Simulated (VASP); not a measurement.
Al4Ag:

```xyz
5
Lattice="-2.7072 2.7072 2.7072 2.7072 -2.7072 2.7072 2.7072 2.7072 -2.7072" Properties=species:S:1:pos:R:3 pbc="T T T"
Al    1.3536    1.3536   -1.3536
Al   -1.3536    1.3536    1.3536
Al    1.3536    1.3536    1.3536
Al    1.3536   -1.3536    1.3536
Ag    0.0000    0.0000    0.0000
```

The cell was generated, and may not be a known phase.

* Program: VASP 6.6.1
* Task: relaxation of cell and atoms
* Functional: PBE
* Potentials or basis: VASP PAW PBE potentials, release 64 (Al, Ag)
* Cutoff: 500 eV
* k mesh: 4 × 4 × 4
* Occupations: gaussian, width 0.1 eV
* Spin: no spin polarisation

At the start: pressure 33.4 GPa; volume 15.87 Å³/atom.

**Question.** How do energy, volume and symmetry change on relaxing?

**Answer.** Over 3 steps the energy falls by 419.3 meV/atom and the volume is 21.07 Å³/atom (+32.8 %); space group Im-3m (No. 229, to 0.1 Å) before and after.

Step by step:
```
step  energy change (eV)  largest force (eV/Å)  pressure (GPa)  volume (Å³)
   1              0.0000                0.0000           33.44        79.36
   2             -1.6908                0.0000           -6.36       123.82
   3             -2.0966                0.0000            0.10       105.37
```

Final structure:
```xyz
5
Lattice="-2.9754 2.9754 2.9754 2.9754 -2.9754 2.9754 2.9754 2.9754 -2.9754" Properties=species:S:1:pos:R:3 pbc="T T T"
Al    1.4877    1.4877   -1.4877
Al   -1.4877    1.4877    1.4877
Al    1.4877    1.4877    1.4877
Al    1.4877   -1.4877    1.4877
Ag    0.0000    0.0000    0.0000
```

Caveat: the k points lie up to 0.37 Å⁻¹ apart in the final cell; the volume moved by over 15 % at a fixed basis, so the end points are rough; the highest band isn't always empty, so the run may have too few bands.

Time and hardware: the PBE cell relaxation behind this (5 atoms in its input) took 47 s on one MPI rank of Intel Xeon (Emerald Rapids). Launch command: `mpirun -np 1 vasp_std > vasp.out`. The host was shared with other jobs, which can slow a run.

A closer look at the VASP input:

There is a warning in the output of the VASP run above:

```
Your highest band is occupied at some k-points! Unless you are
performing a calculation for an insulator or semiconductor, without
unoccupied bands, you have included TOO FEW BANDS!! Please increase
the parameter NBANDS in file INCAR to ensure that the highest band
is unoccupied at all k-points. It is always recommended to include
a few unoccupied bands to accelerate the convergence of
molecular-dynamics runs (even for insulators or semiconductors),
since the presence of unoccupied bands improves wavefunction
prediction and helps to suppress 'band-crossings'.
```

With 15 bands the highest one wasn't always empty. A run without an empty band can't tell whether further states should be occupied, and if they should, its results are off.

So the calculation was run again with this line in the INCAR, all else as before:

```
NBANDS = 21
```

The warning no longer appears.

|  | first run | second run |
| --- | --- | --- |
| relaxed volume per atom (Å³) | 21.07 | 21.07 |

Here the values hardly move, which could only be known by checking.

Both runs used VASP 6.6.1, the later one in a build with local bug fixes. The second took 39 s on one core of an Intel Xeon Platinum 8375C, on a shared host.
